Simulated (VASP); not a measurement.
# Br2F3 in VASP: relaxation of cell and atoms with PBE

Aim: the relaxation of cell and atoms of Br2F3 with PBE.

Everything below comes from runs of VASP 6.6.1. Logs are shortened: lines on timing, memory, paths and dates and some standing lists are left out, and cuts for length are marked.

## Step 1: The cell of the first run

The cell holds a slab with vacuum, 5 atoms: a = 6.710 Å, b = 6.710 Å, c = 16.301 Å, α = 90.00°, β = 90.00°, γ = 60.00°.

## Step 2: Relaxation of cell and atoms, PBE

INCAR

```
SYSTEM = Br2F3
ALGO     = Normal         ! electronic algorithm
DIPOL    = 0.5 0.5 0.500
EDIFF    = 1E-6           ! SCF threshold, eV
EDIFFG   = -0.02          ! ionic threshold
ENCUT    = 600            ! plane-wave cutoff, eV
GGA      = PE             ! functional
IBRION   = 2              ! ionic algorithm
IDIPOL   = 3            
ISIF     = 3              ! what is computed and relaxed
ISMEAR   = -1             ! smearing method
LASPH    = .True.         ! aspherical terms in the spheres
LCHARG   = .False.        ! write CHGCAR
LDIPOL   = .True.       
LREAL    = .False.        ! projectors in reciprocal space
LWAVE    = .False.        ! write WAVECAR
NELM     = 80             ! most SCF steps
NSW      = 70             ! ionic steps
PREC     = Accurate       ! precision mode
SIGMA    = 0.05           ! smearing width, eV
```

KPOINTS

```
k-points
0
Gamma
  5 5 1
  0 0 0
```

POSCAR

```
Br2F3
1.0
    6.7104343400      0.0000000000      0.0000000000
    3.3552171700      5.8114066100      0.0000000000
    0.0000000000      0.0000000000     16.3006935400
Br F
2 3
Direct
    0.0000000000      0.0000000000      0.5071708900
    0.3333333300      0.3333333300      0.4928291100
    0.1666666700      0.1666666700      0.5000000000
    0.6666666700      0.1666666700      0.5000000000
    0.1666666700      0.6666666700      0.5000000000
```

Potentials or basis: VASP PAW PBE potentials, release 64 (Br, F).

Started as:

```sh
cat potpaw_PBE.64/Br/POTCAR potpaw_PBE.64/F/POTCAR > POTCAR
mpirun -np 1 vasp_std > vasp.out
```

OUTCAR:

```text
SYSTEM = Br2F3
   EDIFF = 1E-6
   EDIFFG = -0.02
   ENCUT = 600
   GGA = PE
   IBRION = 2
   ISIF = 3
   ISMEAR = -1
   LASPH = .True.
   LREAL = .False.
   NELM = 80
   NSW = 70
   PREC = Accurate

 ion  position               nearest neighbor table
   1  0.000  0.000  0.507-   4 1.94   5 1.94   3 1.94
   2  0.333  0.333  0.493-   3 1.94   4 1.94   5 1.94
   3  0.167  0.167  0.500-   2 1.94   1 1.94
   4  0.667  0.167  0.500-   1 1.94   2 1.94
   5  0.167  0.667  0.500-   1 1.94   2 1.94

  LATTYP: Found a hexagonal cell.
 ALAT       =     6.7104343410
 C/A-ratio  =     2.4291562530

  Lattice vectors:

 A1 = (  -3.3552171700,  -5.8114066100,   0.0000000000)
 A2 = (   6.7104343400,   0.0000000000,   0.0000000000)
 A3 = (   0.0000000000,   0.0000000000,  16.3006935400)

Analysis of symmetry for initial positions (statically):
=====================================================================
 Subroutine PRICEL returns:
 Original cell was already a primitive cell.

 Routine SETGRP: Setting up the symmetry group for a
 hexagonal supercell.

 Subroutine GETGRP returns: Found 12 space group operations
 (whereof  6 operations were pure point group operations)
 out of a pool of 24 trial point group operations.

The static configuration has the point symmetry C_3v.
 The point group associated with its full space group is D_3d.

Analysis of symmetry for dynamics (positions and initial velocities):
=====================================================================
 Subroutine PRICEL returns:
 Original cell was already a primitive cell.

 Routine SETGRP: Setting up the symmetry group for a
 hexagonal supercell.

 Subroutine GETGRP returns: Found 12 space group operations
 (whereof  6 operations were pure point group operations)
 out of a pool of 24 trial point group operations.

The dynamic configuration has the point symmetry C_3v.
 The point group associated with its full space group is D_3d.

 Subroutine INISYM returns: Found 12 space group operations
 (whereof  6 operations are pure point group operations),
 and found     1 'primitive' translations

----------------------------------------------------------------------------------------

                                     Primitive cell

  volume of cell :     635.6792

  direct lattice vectors                    reciprocal lattice vectors
     6.710434340  0.000000000  0.000000000     0.149021650 -0.086037690  0.000000000
     3.355217170  5.811406610  0.000000000     0.000000000  0.172075380  0.000000000
     0.000000000  0.000000000 16.300693540     0.000000000  0.000000000  0.061347083

  length of vectors
     6.710434340  6.710434341 16.300693540     0.172075380  0.172075380  0.061347083

  position of ions in fractional coordinates (direct lattice)
     0.000000000  0.000000000  0.507170890
     0.333333330  0.333333330  0.492829110
     0.166666670  0.166666670  0.500000000
     0.666666670  0.166666670  0.500000000
     0.166666670  0.666666670  0.500000000

  ion indices of the primitive-cell ions
   primitive index   ion index
                 1           1
                 2           2
                 3           3
                 4           4
                 5           5

----------------------------------------------------------------------------------------

 KPOINTS: k-points

Automatic generation of k-mesh.
 Grid dimensions read from file:
 generate k-points for:    5    5    1

 Generating k-lattice:

  Cartesian coordinates                     Fractional coordinates (reciprocal lattice)
     0.029804330 -0.017207538  0.000000000     0.200000000  0.000000000  0.000000000
     0.000000000  0.034415076  0.000000000     0.000000000  0.200000000  0.000000000
     0.000000000  0.000000000  0.061347083     0.000000000  0.000000000  1.000000000

  Length of vectors
     0.034415076  0.034415076  0.061347083

  Shift w.r.t. Gamma in fractional coordinates (k-lattice)
     0.000000000  0.000000000  0.000000000

 Subroutine IBZKPT returns following result:
 ===========================================

 Found      5 irreducible k-points:

 Following reciprocal coordinates:
            Coordinates               Weight
  0.000000  0.000000  0.000000      1.000000
  0.200000  0.000000  0.000000      6.000000
  0.400000  0.000000  0.000000      6.000000
  0.400000  0.200000  0.000000      6.000000
 -0.400000  0.200000  0.000000      6.000000
   k-points           NKPTS =      5   k-points in BZ     NKDIM =      5   number of bands    NBANDS=     21
   number of dos      NEDOS =    301   number of ions     NIONS =      5
   total plane-waves  NPLWV = 408240
   dimension x,y,z NGX =    54 NGY =   54 NGZ =  140
   dimension x,y,z NGXF=   108 NGYF=  108 NGZF=  280
   ions per type =               2   3
   NGX,Y,Z   is equivalent  to a cutoff of  13.38, 13.38, 14.28 a.u.
   NGXF,Y,Z  is equivalent  to a cutoff of  26.76, 26.76, 28.56 a.u.
 SYSTEM =  Br2F3
   PREC   = accura    normal or accurate (medium, high low for compatibility)
   ISTART =      0    job   : 0-new  1-cont  2-samecut
   ICHARG =      2    charge: 1-file 2-atom 10-const
   ISPIN  =      1    spin polarized calculation?
   LNONCOLLINEAR =      F non collinear calculations
   LSORBIT =      F    spin-orbit coupling
   LASPH  =      T    aspherical Exc in radial PAW
   ENCUT  =  600.0 eV  44.10 Ry    6.64 a.u.  13.40 13.40 32.56*2*pi/ulx,y,z
   NELM   =     80;   NELMIN=  2; NELMDL= -5     # of ELM steps
   EDIFF  = 0.1E-05   stopping-criterion for ELM
   LREAL  =      F    real-space projection
   EDIFFG = -.2E-01   stopping-criterion for IOM
   NSW    =     70    number of steps for IOM
   IBRION =      2    ionic relax: 0-MD 1-quasi-New 2-CG
   NFREE  =      1    steps in history (QN), initial steepest desc. (CG)
   ISIF   =      3    stress and relaxation
   ISYM   =      2    0-nonsym 1-usesym 2-fastsym
   POTIM  = 0.5000    time-step for ionic-motion
   TEBEG  =    0.0;   TEEND  =   0.0 temperature during run
   PSTRESS=    0.0 pullay stress
   NELECT =      35.0000    total number of electrons
   NUPDOWN=      -1.0000    fix difference up-down
   EMIN   =  10.00;   EMAX   =-10.00  energy-range for DOS
   EFERMI =   0.00;   METHOD = LEGACY
   ISMEAR =    -1;   SIGMA  =   0.05  broadening in eV -4-tet -1-fermi 0-gaus
   EFERMI_NEDOS =   21; number of points for ismear=-14 and -15
   IALGO  =     38    algorithm
   IMIX   =      4    mixing-type and parameters
     AMIX     =   0.40;   BMIX     =  1.00
     AMIX_MAG =   1.60;   BMIX_MAG =  1.00
  volume/ion in A,a.u.               =     127.14       857.95
  Fermi-wavevector in a.u.,A,eV,Ry     =   0.622804  1.176929  5.277496  0.387885
  Thomas-Fermi vector in A             =   1.682789
   LORBIT       =      0    0 simple, 1 ext, 2 COOP (PROOUT), +10 PAW based schemes
   GGA     = PE    functional components
   LHFCALC =     F    Hartree Fock is set to
   AEXX    =    0.0000 exact exchange contribution
   IVDW    =     0    specifies the selected vdW correction
   LEPSILON=     F    determine dielectric tensor
   LRPA    =     F    only Hartree local field effects (RPA)
 conjugate gradient relaxation of ions
 non-spin polarized calculation
  energy-cutoff  :      600.00
  volume of cell :      635.68
 maximum number of plane-waves:     21265
 NGX is ok and might be reduce to    54
   NGX = 27   NGY = 27   NGZ = 65

--------------------------------------- Ionic step        1  -------------------------------------------

 number of electron      35.0000041 magnetization

 Free energy of the ion-electron system (eV)
  ---------------------------------------------------
  ext. energy  EPLUGINS =         0.00000000
  ---------------------------------------------------
  free energy    TOTEN  =        -8.68319878 eV

  energy without entropy =       -8.67470104  energy(sigma->0) =       -8.67894991

------------------------ aborting loop because EDIFF is reached ----------------------------------------

  FORCE on cell =-STRESS in cart. coord.  units (eV):
  Direction    XX          YY          ZZ          XY          YZ          ZX
  --------------------------------------------------------------------------------------
  -------------------------------------------------------------------------------------
  Total       19.2298800     19.2298800     -0.1014720     -0.0000000     -0.0000000      0.0000000
  in kB       48.4673393     48.4673394     -0.2557519     -0.0000000     -0.0000000      0.0000000
  external PRESSURE =      32.2263089 kB  Pullay stress =       0.0000000 kB
[... 98 lines left out ...]
  FREE ENERGIE OF THE ION-ELECTRON SYSTEM (eV)
  ---------------------------------------------------
  free  energy   TOTEN  =       -10.4139665732 eV

  energy  without entropy=      -10.4011589738  energy(sigma->0) =      -10.40756277

[... ionic steps 4 to 31 ...]

--------------------------------------- Ionic step       32  -------------------------------------------

 number of electron      35.0000006 magnetization

------------------------ aborting loop because EDIFF is reached ----------------------------------------
[... 28 lines left out ...]
  FREE ENERGIE OF THE ION-ELECTRON SYSTEM (eV)
  ---------------------------------------------------
  free  energy   TOTEN  =       -10.4771016243 eV

  energy  without entropy=      -10.4648249325  energy(sigma->0) =      -10.47096328

 dipolmoment           0.000000     -0.000000      0.000000 electrons x Angstroem

--------------------------------------- Ionic step       33  -------------------------------------------

 number of electron      35.0000005 magnetization

------------------------ aborting loop because EDIFF is reached ----------------------------------------
[... 34 lines left out ...]
--------------------------------------- Ionic step       34  -------------------------------------------

 number of electron      35.0000003 magnetization

 dipolmoment          -0.000000      0.000000     -0.000000 electrons x Angstroem

 Free energy of the ion-electron system (eV)
  ---------------------------------------------------
  ext. energy  EPLUGINS =         0.00000000
  ---------------------------------------------------
  free energy    TOTEN  =       -10.47727967 eV

  energy without entropy =      -10.46498377  energy(sigma->0) =      -10.47113172

 E-fermi :  -5.3340     XC(G=0):  -2.8294

 val. band max:       -5.4346907330   @ k =   0.4000   0.2000   0.0000
 cond. band min:      -5.1672075214   @ k =   0.4000   0.0000   0.0000
 fundamental gap:      0.2674832116
 Fermi energy:        -5.3339855214

 k-point     1 :       0.0000    0.0000    0.0000
  band No.  band energies     occupation
      1     -27.9213      2.00000
      2     -27.6802      2.00000
      3     -27.6802      2.00000
      4     -20.4817      2.00000
      5     -19.2465      2.00000
      6     -12.0235      2.00000
[... 109 lines left out ...]
     20      -3.7988      0.00000
     21       1.3026      0.00000

------------------------ aborting loop because EDIFF is reached ----------------------------------------

 vacuum level on the upper side and lower side of the slab       (xc-potential included)        -0.174        -0.173

  FORCE on cell =-STRESS in cart. coord.  units (eV):
  Direction    XX          YY          ZZ          XY          YZ          ZX
  --------------------------------------------------------------------------------------
  -------------------------------------------------------------------------------------
  Total        0.0039186      0.0039186     -0.0184200      0.0000000      0.0000000      0.0000000
  in kB        0.0143569      0.0143569     -0.0674861      0.0000000      0.0000000      0.0000000
  external PRESSURE =      -0.0129241 kB  Pullay stress =       0.0000000 kB
[... 20 lines left out ...]
  FREE ENERGIE OF THE ION-ELECTRON SYSTEM (eV)
  ---------------------------------------------------
  free  energy   TOTEN  =       -10.4772796699 eV

  energy  without entropy=      -10.4649837731  energy(sigma->0) =      -10.47113172

 reached required accuracy - stopping structural energy minimisation

 vacuum level on the upper side and lower side of the slab         1.280         1.280
```

Run time: 37 min. Hardware: 1 thread of AMD EPYC 9R45 (Zen 5), shared host; peak memory 0.86 GiB.

What came out:

```
Free energy                           : -10.4773 eV
Relaxed cell                          : a = 7.425 Å, b = 7.425 Å, c = 9.160 Å, α = 90.00°, β = 90.00°, γ = 60.00°
Space group after relaxing (to 0.1 Å) : P6/mmm (No. 191)
Energy gained by relaxing             : 358.8 meV/atom
Ionic steps                           : 34
Largest force after relaxing          : 0.019 eV/Å
Band gap on the k mesh                : zero (an odd number of electrons rules out a gap without spin polarisation)
```

Forces in eV/Å, atoms in the order of the input:
```
Br   0.000  0.000  0.019
Br   0.000  0.000 -0.019
F    0.000  0.000  0.000
F    0.000  0.000  0.000
F    0.000  0.000  0.000
```

The path:
| step | energy change (eV) | largest force (eV/Å) | pressure (GPa) | volume (Å³) |
| --- | --- | --- | --- | --- |
| 1 | 0.0000 | 0.2184 | 3.22 | 635.68 |
| 2 | -1.1334 | 0.2662 | -0.98 | 892.58 |
| 3 | -1.7308 | 0.1832 | -0.01 | 776.23 |
| 4 | -1.7303 | 0.1791 | 0.03 | 773.28 |
| 5 | -1.7334 | 0.1678 | 0.03 | 772.55 |
| 6 | -1.7414 | 0.1330 | 0.02 | 770.33 |
| 7 | -1.7522 | 0.0623 | 0.01 | 765.86 |
| 8 | -1.7522 | 0.0818 | -0.04 | 756.86 |
| 9 | -1.7558 | 0.0073 | -0.01 | 761.43 |
| 10 | -1.7562 | 0.0089 | 0.01 | 755.81 |
| 11 | -1.7562 | 0.0090 | 0.01 | 755.51 |
| 12 | -1.7563 | 0.0091 | 0.02 | 754.69 |
| 13 | -1.7566 | 0.0097 | 0.02 | 752.23 |
| 14 | -1.7573 | 0.0106 | 0.02 | 747.30 |
| 15 | -1.7588 | 0.0126 | 0.02 | 737.46 |
| 16 | -1.7619 | 0.0172 | 0.03 | 717.80 |
| 17 | -1.7680 | 0.0250 | 0.05 | 678.57 |
| 18 | -1.7772 | 0.0385 | 0.10 | 600.46 |
| 19 | -1.7839 | 0.0545 | 0.24 | 445.63 |
| 20 | -1.7843 | 0.0550 | 0.24 | 444.25 |
| 21 | -1.7855 | 0.0562 | 0.22 | 440.10 |
| 22 | -1.7875 | 0.0589 | 0.19 | 431.77 |
| 23 | -1.7903 | 0.0642 | 0.12 | 414.99 |
| 24 | -1.7907 | 0.0736 | -0.02 | 381.00 |
| 25 | -1.7916 | 0.0690 | 0.05 | 396.83 |
| 26 | -1.7916 | 0.0693 | 0.04 | 395.54 |
| 27 | -1.7917 | 0.0682 | 0.04 | 396.90 |
| 28 | -1.7922 | 0.0646 | 0.03 | 401.01 |
| 29 | -1.7928 | 0.0574 | 0.00 | 409.24 |
| 30 | -1.7935 | 0.0421 | -0.04 | 425.75 |
| 31 | -1.7938 | 0.0336 | -0.01 | 430.29 |
| 32 | -1.7939 | 0.0281 | 0.01 | 433.23 |
| 33 | -1.7940 | 0.0224 | 0.00 | 435.71 |
| 34 | -1.7941 | 0.0187 | 0.00 | 437.31 |

Final structure:
```cif
data_structure
_symmetry_space_group_name_H-M 'P 1'
_symmetry_Int_Tables_number 1
_cell_length_a 7.4248
_cell_length_b 7.4248
_cell_length_c 9.1598
_cell_angle_alpha 90.000
_cell_angle_beta 90.000
_cell_angle_gamma 60.000
_cell_volume 437.31
loop_
_atom_site_label
_atom_site_type_symbol
_atom_site_fract_x
_atom_site_fract_y
_atom_site_fract_z
_atom_site_occupancy
Br1 Br 0.00000 0.00000 0.49865 1
Br2 Br 0.33333 0.33333 0.50135 1
F1 F 0.16667 0.16667 0.50000 1
F2 F 0.66667 0.16667 0.50000 1
F3 F 0.16667 0.66667 0.50000 1
```

Caveat: the volume moved by over 15 % at a fixed basis, so the end points are rough; the relaxation moved the vacuum too, so the length across it says nothing of the material; an odd number of electrons without spin polarisation forces a metal; a magnetic or distorted state may lie lower.

The gap in the log of VASP goes by the Fermi energy; the results here count the filled bands.

Refining the calculation:

A setting needs another look in the VASP run above. ISIF = 3 relaxes the whole cell, including the vector across the vacuum. That length has no physical value to relax to, so the relaxed volume means nothing, and if the vacuum shrinks the periodic images begin to interact. Only the in-plane vectors should relax.

The run was repeated with this line in the INCAR, and nothing else changed:

```
LATTICE_CONSTRAINTS = .TRUE. .TRUE. .FALSE.
```

|  | first run | second run |
| --- | --- | --- |
| length of the vector across the vacuum (Å) | 9.160 | 16.301 |
| relaxed length of the first cell vector (Å) | 7.425 | 7.425 |
| relaxed length of the second cell vector (Å) | 7.425 | 7.425 |

The first run's third vector and volume are artefacts of the relaxation. The in-plane vectors agree to 0.002 Å, so those stand.

Both runs used VASP 6.6.1, the later one in a build with local bug fixes that don't change this comparison. The second took 10 min on one core of an Intel Xeon 6975P-C, on a shared host.
